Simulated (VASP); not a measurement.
# Bi2Te2Se: structure and properties in VASP, part 6 of 8

How well does PBEsol reproduce what experiment finds for Bi2Te2Se? The cell is relaxed first, and properties follow on it. The start is a computed cell from the Materials Project.

VASP 6.6.1, plane waves and PAW; the level of theory is named at each step.

So far. Step 7 (Vibrations at Γ (PBEsol)): The three acoustic modes lie within 0.1 cm⁻¹ of zero, and all others are real. By the characters of their eigenvectors the optical modes sort into (cm⁻¹) Raman active: Eg 40, A1g 62, Eg 112, A1g 148; infrared active: Eu 80, Eu 116, A2u 127, A2u 138. With a centre of inversion no mode is active in both. Step 9 (Core levels (PBEsol)): Atoms of one element give levels within 0.1 eV of each other. The relaxed cell has a = 4.289, c = 29.703 Å (conventional setting).

## (10) Bands along the symmetry lines (PBEsol + SOC)

This step: PBEsol, spin-orbit coupling; plane waves and PAW (Bi_d, Te, Se) (VASP 6.6.1).

The mesh alone shows little of the dispersion and can miss band extrema, so KPOINTS_OPT adds a path through the symmetry points after the self-consistent cycle. Spin-orbit coupling needs spinors and the noncollinear program, where each band holds one electron.

INCAR reads:

```
SYSTEM = Bi2Te2Se
PREC = Accurate
ENCUT = 400
EDIFF = 1E-06
NELM = 100
ISMEAR = 0
SIGMA = 0.05
LREAL = .FALSE.
ALGO = Normal
GGA = PS
LNONCOLLINEAR = .TRUE.
MAGMOM = 0 0 0 0 0 0 0 0 0 0 0 0 0 0 0
NBANDS = 60
GGA_COMPAT = .FALSE.
LASPH = .TRUE.
LSORBIT = .TRUE.
LORBIT = 11
LWAVE = .FALSE.
LCHARG = .FALSE.
KPAR = 4
```

POSCAR reads:

```
Bi2Te2Se
1.0
   -4.2887843409      0.0000000000      0.0000000000
    2.1443921704     -3.7141961907      0.0000000000
    2.1443921704      1.2380653969      9.9009739036
Bi Te Se
2 2 1
Direct
    0.2105623271      0.6052811635      0.8158434906
    0.7894376729      0.3947188365      0.1841565094
    0.4249051289      0.2124525644      0.6373576933
    0.5750948711      0.7875474356      0.3626423067
    0.0000000000      0.0000000000      0.0000000000
```

KPOINTS reads:

```
Automatic mesh
0
Gamma
5 5 5
0 0 0
```

KPOINTS_OPT reads:

```
Line mode
16
Line-mode
Reciprocal
  0.00000000   0.00000000   0.00000000 GAMMA
  0.00000000  -0.50000000   0.00000000 L

  0.00000000  -0.50000000   0.00000000 L
 -0.35418161  -0.32290920   0.17709080 B1

 -0.32290920  -0.32290920  -0.17709080 B
  0.00000000   0.00000000  -0.50000000 Z

  0.00000000   0.00000000  -0.50000000 Z
  0.00000000   0.00000000   0.00000000 GAMMA

  0.00000000   0.00000000   0.00000000 GAMMA
 -0.33854540  -0.33854540   0.33854540 X

 -0.33854540  -0.32290920   0.00000000 Q
 -0.50000000   0.00000000   0.00000000 F

 -0.50000000   0.00000000   0.00000000 F
 -0.48436380   0.00000000  -0.17709080 P1

 -0.48436380   0.00000000  -0.17709080 P1
  0.00000000   0.00000000  -0.50000000 Z

  0.00000000  -0.50000000   0.00000000 L
  0.00000000  -0.48436380  -0.33854540 P
```

The projector-augmented-wave data sets are Bi_d, Te and Se (PBE family, release 64).

Command:

```console
$ mpirun -np 4 vasp_ncl
```

Log:

```text
[... set-up lines as in an earlier step ...]
 entering main loop
       N       E                     dE             d eps       ncg     rms          rms(c)
DAV:   1     0.439886489747E+03    0.43989E+03   -0.19017E+04  2280   0.133E+03
DAV:   2     0.348641135156E+02   -0.40502E+03   -0.38876E+03  2428   0.372E+02
DAV:   3    -0.196789134508E+02   -0.54543E+02   -0.52368E+02  2816   0.160E+02
DAV:   4    -0.226963127547E+02   -0.30174E+01   -0.29628E+01  2688   0.394E+01
DAV:   5    -0.228517061270E+02   -0.15539E+00   -0.15504E+00  3108   0.853E+00    0.799E+00
DAV:   6    -0.225503069373E+02    0.30140E+00   -0.42998E-01  2848   0.449E+00    0.539E+00
DAV:   7    -0.225606969608E+02   -0.10390E-01   -0.29923E-01  2876   0.212E+00    0.244E+00
DAV:   8    -0.225590635761E+02    0.16334E-02   -0.12017E-02  2732   0.809E-01    0.557E-01
DAV:   9    -0.225582005993E+02    0.86298E-03   -0.68142E-03  2760   0.538E-01    0.170E-01
DAV:  10    -0.225582834303E+02   -0.82831E-04   -0.11965E-03  2488   0.183E-01    0.707E-02
DAV:  11    -0.225583166922E+02   -0.33262E-04   -0.17720E-04  3116   0.615E-02    0.372E-02
DAV:  12    -0.225583180009E+02   -0.13087E-05   -0.13955E-05  2468   0.253E-02    0.213E-02
DAV:  13    -0.225583226801E+02   -0.46792E-05   -0.12459E-05  2152   0.181E-02    0.808E-03
DAV:  14    -0.225583223267E+02    0.35334E-06   -0.87414E-07  1720   0.677E-03
   1 F= -.22558322E+02 E0= -.22558322E+02  d E =-.192178E-07  mag=     0.0000    -0.0000     0.0000
 Start KPOINTS_OPT (optional k-point list driver)
k-point batch [1-19\144]
       N       E                     dE             ncg
DAV:   1     0.248913910897E+04   -0.93155E+04     2280
DAV:   2    -0.517856688259E+04   -0.76677E+04     2452
DAV:   3    -0.622017093389E+04   -0.10416E+04     2784
DAV:   4    -0.627860420302E+04   -0.58433E+02     2664
DAV:   5    -0.628168198777E+04   -0.30778E+01     3140
DAV:   6    -0.628175822060E+04   -0.76233E-01     3052
DAV:   7    -0.628176077713E+04   -0.25565E-02     3424
DAV:   8    -0.628176082385E+04   -0.46721E-04     3088
DAV:   9    -0.628176082588E+04   -0.20367E-05     2240
DAV:  10    -0.628176082605E+04   -0.16776E-06     1596
[...]
k-point batch [134-144\144]
       N       E                     dE             ncg
DAV:   1     0.741598369643E+04   -0.11585E+05     1328
DAV:   2     0.298677322264E+04   -0.44292E+04     1432
DAV:   3     0.242003672356E+04   -0.56674E+03     1536
DAV:   4     0.238845653266E+04   -0.31580E+02     1572
DAV:   5     0.238673527525E+04   -0.17213E+01     1816
DAV:   6     0.238669712711E+04   -0.38148E-01     1812
DAV:   7     0.238669598891E+04   -0.11382E-02     1976
DAV:   8     0.238669596506E+04   -0.23846E-04     1808
DAV:   9     0.238669596409E+04   -0.96853E-06     1240
```

Elapsed: 3.8 min, on 4 MPI ranks of Intel Xeon 6975P-C (Granite Rapids), shared host; peak memory 2.5 GiB.

OUTCAR, selected parts (step 10):

```text
   k-points           NKPTS =     19   k-points in BZ     NKDIM =     19   number of bands    NBANDS=     60

   NELECT =      48.0000    total number of electrons

 E-fermi :   5.8249

 k-point     1 :       0.0000    0.0000    0.0000
  band No.  band energies     occupation
    ...
     44       4.7331      1.00000
     45       5.2612      1.00000
     46       5.2612      1.00000
     47       5.3746      1.00000
     48       5.3746      1.00000
     49       6.0419      0.00000
     50       6.0419      0.00000
     51       6.7041      0.00000
     52       6.7041      0.00000
     53       6.9411      0.00000
    ...

  Total        0.4227928      0.4227928      0.2409331      0.0000000     -0.0000000     -0.0000000
  in kB        4.2949806      4.2949806      2.4475416      0.0000000     -0.0000000     -0.0000000
  external PRESSURE =       3.6791676 kB  Pullay stress =       0.0000000 kB

 POSITION                                       TOTAL-FORCE (eV/Angst)
 -----------------------------------------------------------------------------------
      2.14439     -1.23807      8.07765        -0.000000     -0.000000      0.030374
     -2.14439     -1.23807      1.82333         0.000000      0.000000     -0.030374
     -0.00000      0.00000      6.31046         0.000000      0.000000     -0.099002
      0.00000     -2.47613      3.59051        -0.000000     -0.000000      0.099002
      0.00000      0.00000      0.00000         0.000000      0.000000      0.000000
 -----------------------------------------------------------------------------------
    total drift:                               -0.000000     -0.000000      0.000000

  FREE ENERGIE OF THE ION-ELECTRON SYSTEM (eV)
  ---------------------------------------------------
  free  energy   TOTEN  =       -22.5583223267 eV

  energy  without entropy=      -22.5583223075  energy(sigma->0) =      -22.55832232

 Spin-Orbit-Coupling matrix elements
 Ion:    1  E_soc:     -1.4196678
 Ion:    2  E_soc:     -1.4196678
 Ion:    3  E_soc:     -0.2274282
 Ion:    4  E_soc:     -0.2274282
 Ion:    5  E_soc:     -0.0402145

 magnetization (x)
# of ion       s       p       d       tot
------------------------------------------
    1       -0.000   0.000   0.000  -0.000
    2       -0.000   0.000  -0.000  -0.000
    3        0.000   0.000   0.000   0.000
    4        0.000   0.000   0.000   0.000
    5        0.000   0.000  -0.000   0.000
--------------------------------------------------
tot         -0.000   0.000  -0.000   0.000

 magnetization (y)
# of ion       s       p       d       tot
------------------------------------------
    1        0.000  -0.000   0.000  -0.000
    2        0.000   0.000   0.000   0.000
    3        0.000   0.000   0.000   0.000
    4       -0.000   0.000  -0.000  -0.000
    5        0.000  -0.000   0.000  -0.000
--------------------------------------------------
tot          0.000  -0.000   0.000  -0.000

 magnetization (z)
# of ion       s       p       d       tot
------------------------------------------
    1        0.000   0.000   0.000   0.000
    2        0.000   0.000   0.000   0.000
    3        0.000   0.000   0.000   0.000
    4        0.000   0.000   0.000   0.000
    5        0.000   0.000   0.000   0.000
--------------------------------------------------
tot          0.000   0.000   0.000   0.000

[... 6 parts as in an earlier step ...]

[... 10 further parts left out ...]
```

LASPH is switched on together with spin-orbit coupling, so the change from the scalar run holds both. VASP adds spin-orbit coupling inside the spheres on scalar-relativistic partial waves, which describe the 6p1/2 states imperfectly, so such gaps can be off by a tenth of an eV or more.

Numbers from this step:

- SCF cycles: 14
- bands: 60
- irreducible k-points: 19
- free energy (TOTEN): -22.56 eV
- Fermi energy: 5.825 eV
- pressure: 0.3679 GPa
- metallic: no
- least gap on mesh and path: 0.2809 eV
- least direct gap on mesh and path: 0.3549 eV
- valence top at k: -0.1615, 0, -0.3924
- conduction bottom at k: 0, 0, 0.2
- least direct gap at k: -0.1292, 0, -0.4139

On-site spin-orbit energy by atom:

| atom | on-site spin-orbit energy (eV) |
| --- | --- |
| Bi1 | -1.42 |
| Bi2 | -1.42 |
| Te3 | -0.23 |
| Te4 | -0.23 |
| Se5 | -0.04 |

The electronic bands at the labelled points (eV, zero at the valence-band top; v1 is the highest filled band, c1 the lowest empty one):

| point | v4 | v3 | v2 | v1 | c1 | c2 | c3 | c4 |
| --- | --- | --- | --- | --- | --- | --- | --- | --- |
| Γ | -0.45 | -0.45 | -0.33 | -0.33 | 0.33 | 0.33 | 1.00 | 1.00 |
| 0.47 of the way | -0.69 | -0.69 | -0.43 | -0.43 | 0.78 | 0.78 | 1.62 | 1.62 |
| L | -0.96 | -0.96 | -0.30 | -0.30 | 0.52 | 0.52 | 1.72 | 1.72 |
| 0.53 of the way | -1.72 | -1.72 | -1.33 | -1.33 | 2.08 | 2.08 | 2.31 | 2.31 |
| B1 | -0.90 | -0.90 | -0.63 | -0.63 | 1.06 | 1.06 | 2.05 | 2.05 |
| jump to B | -0.90 | -0.90 | -0.63 | -0.63 | 1.06 | 1.06 | 2.05 | 2.05 |
| 0.53 of the way | -1.11 | -1.11 | -0.95 | -0.95 | 1.51 | 1.51 | 1.72 | 1.72 |
| Z | -0.67 | -0.67 | -0.34 | -0.34 | 0.43 | 0.43 | 0.91 | 0.91 |
| 0.47 of the way | -0.55 | -0.55 | -0.28 | -0.28 | 0.29 | 0.29 | 1.08 | 1.08 |
| Γ | -0.45 | -0.45 | -0.33 | -0.33 | 0.33 | 0.33 | 1.00 | 1.00 |
| 0.53 of the way | -0.66 | -0.66 | -0.39 | -0.39 | 1.11 | 1.11 | 1.39 | 1.39 |
| X | -1.22 | -1.22 | -0.55 | -0.55 | 1.08 | 1.08 | 2.29 | 2.29 |
| jump to Q | -1.22 | -1.22 | -0.55 | -0.55 | 1.08 | 1.08 | 2.29 | 2.29 |
| 0.53 of the way | -0.67 | -0.67 | -0.36 | -0.36 | 0.77 | 0.77 | 1.39 | 1.39 |
| F | -1.48 | -1.48 | -0.77 | -0.77 | 1.06 | 1.06 | 1.76 | 1.76 |
| 0.53 of the way | -1.27 | -1.27 | -0.83 | -0.83 | 1.10 | 1.10 | 1.71 | 1.71 |
| P1 | -1.05 | -1.05 | -0.95 | -0.95 | 1.11 | 1.11 | 1.70 | 1.70 |
| 0.47 of the way | -0.99 | -0.99 | -0.31 | -0.31 | 0.70 | 0.70 | 1.85 | 1.85 |
| Z | -0.67 | -0.67 | -0.34 | -0.34 | 0.43 | 0.43 | 0.91 | 0.91 |
| jump to L | -0.96 | -0.96 | -0.30 | -0.30 | 0.52 | 0.52 | 1.72 | 1.72 |
| 0.47 of the way | -1.05 | -1.05 | -0.54 | -0.54 | 0.76 | 0.76 | 1.87 | 1.87 |
| P | -1.05 | -1.05 | -0.95 | -0.95 | 1.11 | 1.11 | 1.70 | 1.70 |

Of the projections kept (Bi, Te, Se), the largest for each band there; the rest of the weight can lie on other orbitals:

| point | v4 | v3 | v2 | v1 | c1 | c2 | c3 | c4 |
| --- | --- | --- | --- | --- | --- | --- | --- | --- |
| Γ | Te 0.75 | Te 0.75 | Bi 0.52 | Bi 0.52 | Te 0.71 | Te 0.71 | Bi 0.70 | Bi 0.70 |
| L | Te 0.54 | Te 0.54 | Te 0.59 | Te 0.59 | Bi 0.58 | Bi 0.58 | Bi 0.64 | Bi 0.64 |
| B1 | Te 0.50 | Te 0.50 | Te 0.47 | Te 0.47 | Bi 0.55 | Bi 0.55 | Bi 0.57 | Bi 0.57 |
| B | Te 0.50 | Te 0.50 | Te 0.47 | Te 0.47 | Bi 0.55 | Bi 0.55 | Bi 0.57 | Bi 0.57 |
| Z | Te 0.67 | Te 0.67 | Te 0.50 | Te 0.50 | Te 0.64 | Te 0.64 | Bi 0.56 | Bi 0.56 |
| Γ | Te 0.75 | Te 0.75 | Bi 0.52 | Bi 0.52 | Te 0.71 | Te 0.71 | Bi 0.70 | Bi 0.70 |

Force by atom:

| atom | x (eV/Å) | y (eV/Å) | z (eV/Å) | size |
| --- | --- | --- | --- | --- |
| Bi1 | 0.0000 | 0.0000 | 0.0304 | 0.0304 |
| Bi2 | 0.0000 | 0.0000 | -0.0304 | 0.0304 |
| Te3 | 0.0000 | 0.0000 | -0.0990 | 0.0990 |
| Te4 | 0.0000 | 0.0000 | 0.0990 | 0.0990 |
| Se5 | 0.0000 | 0.0000 | 0.0000 | 0.0000 |

At these settings, which differ from those of the relaxation, the cell is under a pressure of 0.4 GPa.

## (11) Starting orbitals for the hybrid

This step: PBEsol; plane waves and PAW (Bi_d, Te, Se) (VASP 6.6.1).

A hybrid converges badly from random orbitals, so a cheap semilocal run writes a WAVECAR on the same mesh first.

INCAR reads:

```
SYSTEM = Bi2Te2Se
PREC = Accurate
ENCUT = 400
EDIFF = 1E-05
NELM = 100
ISMEAR = 0
SIGMA = 0.05
LREAL = .FALSE.
ALGO = Normal
GGA = PS
NBANDS = 30
LORBIT = 11
LWAVE = .TRUE.
LCHARG = .FALSE.
KPAR = 4
```

POSCAR is that of step 10.

KPOINTS reads:

```
Automatic mesh
0
Gamma
4 4 4
0 0 0
```

Command:

```console
$ mpirun -np 4 vasp_std
```

Log:

```text
[... set-up lines as in an earlier step ...]
 entering main loop
       N       E                     dE             d eps       ncg     rms          rms(c)
DAV:   1     0.404865563523E+03    0.40487E+03   -0.19620E+04   780   0.133E+03
DAV:   2     0.221238566228E+02   -0.38274E+03   -0.36871E+03   842   0.360E+02
DAV:   3    -0.196656389314E+02   -0.41789E+02   -0.40196E+02  1032   0.135E+02
DAV:   4    -0.212951208203E+02   -0.16295E+01   -0.16214E+01   900   0.280E+01
DAV:   5    -0.213648804890E+02   -0.69760E-01   -0.69729E-01  1058   0.584E+00    0.743E+00
DAV:   6    -0.209662633855E+02    0.39862E+00   -0.60285E-01   962   0.553E+00    0.528E+00
DAV:   7    -0.209708642367E+02   -0.46009E-02   -0.28634E-01   974   0.228E+00    0.116E+00
DAV:   8    -0.209660634947E+02    0.48007E-02   -0.24370E-02   900   0.115E+00    0.492E-01
DAV:   9    -0.209665634895E+02   -0.49999E-03   -0.74083E-03   816   0.438E-01    0.886E-02
DAV:  10    -0.209664905840E+02    0.72905E-04   -0.49192E-04   978   0.156E-01    0.386E-02
DAV:  11    -0.209665069376E+02   -0.16354E-04   -0.13422E-04   748   0.600E-02    0.277E-02
DAV:  12    -0.209665105357E+02   -0.35981E-05   -0.23197E-05   724   0.283E-02
   1 F= -.20966511E+02 E0= -.20966071E+02  d E =-.878286E-03
 writing wavefunctions
```

Run time: 6.4 s. Hardware: 4 MPI ranks; peak memory 0.96 GiB; 24 s of CPU time.

From OUTCAR (step 11):

```text
   k-points           NKPTS =     13   k-points in BZ     NKDIM =     13   number of bands    NBANDS=     30

   NELECT =      48.0000    total number of electrons

 E-fermi :   5.9345

 k-point     1 :       0.0000    0.0000    0.0000
  band No.  band energies     occupation
    ...
     21       4.3884      2.00000
     22       4.9783      2.00000
     23       4.9783      2.00000
     24       5.9314      1.06860
     25       5.9375      0.93140
     26       6.7342      0.00000
     27       6.7342      0.00000
     28       7.8621      0.00000
     29       8.2406      0.00000
     30       8.2406      0.00000

  Total        0.1597039      0.1597039     -0.2892753      0.0000000      0.0000000      0.0000000
  in kB        1.6223673      1.6223673     -2.9386302      0.0000000      0.0000000      0.0000000
  external PRESSURE =       0.1020348 kB  Pullay stress =       0.0000000 kB

 POSITION                                       TOTAL-FORCE (eV/Angst)
 -----------------------------------------------------------------------------------
      2.14439     -1.23807      8.07765         0.000000      0.000000     -0.029712
     -2.14439     -1.23807      1.82333        -0.000000     -0.000000      0.029712
     -0.00000      0.00000      6.31046        -0.000000     -0.000000      0.028504
      0.00000     -2.47613      3.59051         0.000000      0.000000     -0.028504
      0.00000      0.00000      0.00000        -0.000000      0.000000      0.000000
 -----------------------------------------------------------------------------------
    total drift:                               -0.000000     -0.000000     -0.000000

  FREE ENERGIE OF THE ION-ELECTRON SYSTEM (eV)
  ---------------------------------------------------
  free  energy   TOTEN  =       -20.9665105357 eV

  energy  without entropy=      -20.9656322500  energy(sigma->0) =      -20.96607139

[... 6 parts as in an earlier step ...]

[... 10 further parts left out ...]
```

Numbers from this step:

```
SCF cycles           : 12
bands                : 30
irreducible k-points : 13
free energy (TOTEN)  : -20.97 eV
Fermi energy         : 5.934 eV
pressure             : 0.01020 GPa
metallic             : yes
```

The run ends at a pressure of 0.01 GPa, with forces up to 0.030 eV/Å.

## Rerun: a smearing too wide for the gap

The semilocal starting run in step 11 is told as metallic, with no gap. Yet by the count of electrons its highest filled and lowest empty levels on the 4×4×4 mesh are 0.006 eV apart. Its smearing (ISMEAR = 0, SIGMA = 0.05 eV) reaches across so small a gap and fills both edges in part, so the occupations can't tell a metal from a semiconductor.

Below, "first run" is the semilocal starting run in step 11. The reruns are single points on the cell at which that run ended, with ever narrower Gaussian smearing. Changes from the first run's INCAR to the rerun's:

```diff
-NELM = 100
+NELM = 300
-SIGMA = 0.05
+SIGMA = 0.001
```

Started by `mpirun -np 4 vasp_std`, the last run ends with:

```text
DAV:  10    -0.209657210456E+02    0.63515E-04   -0.69470E-04   962   0.183E-01    0.700E-02
DAV:  11    -0.209656858309E+02    0.35215E-04   -0.13317E-04   768   0.803E-02    0.324E-02
DAV:  12    -0.209656820510E+02    0.37799E-05   -0.44264E-05   774   0.368E-02
   1 F= -.20965682E+02 E0= -.20965679E+02  d E =-.666330E-05
 writing wavefunctions
```

The runs side by side:

| run | ISMEAR | SIGMA (eV) | lowest empty level less the highest filled one (eV) | free energy less energy(sigma→0) (meV) | wall time |
| --- | --- | --- | --- | --- | --- |
| first run | 0 | 0.05 | 0.006 | -0.44 | 6.4 s on 4 ranks |
| the same again | 0 | 0.05 | 0.006 | -0.44 | 9.8 s on 4 ranks |
| test | 0 | 0.005 | 0.004 | -0.04 | 10 s on 4 ranks |
| rerun | 0 | 0.001 | 0.002 | 0.00 | 9.5 s on 4 ranks |

The last two rows agree within 0.003 eV and 0.04 meV, though the series still drifts, so more may remain. The first run was on 4 MPI ranks of Intel Xeon 6975P-C (Granite Rapids), shared host. The later ones used another build of VASP 6.6.1, on AMD EPYC (Zen 3) in virtual machines on shared hosts.

With the narrow smearing the levels still don't overlap on this mesh, but lie only 0.002 eV apart. That is too close to call the cell either a metal or a semiconductor, so the label metallic says more than this run shows.

(Part 6 of 8 ends here.)

[Lines on the potential files, build, host, timing and source positions are cut from VASP's logs without a mark.]

[Logs are printed without paths, hosts, clocks, repeated set-up lines and the standing remarks that a program may print on its own settings, such as how far it seeks lower states.]

[Hosts, paths, dates, database ids (printed as entryN), source tags and the programs' standing remarks are cut or masked in the printed files.]

[A measured line is paired with the nearest computed mode of its activity, which favours agreement.]

[In band tables of VASP the shares of atoms and orbitals are scaled to a sum of 1 inside the atoms' spheres.]
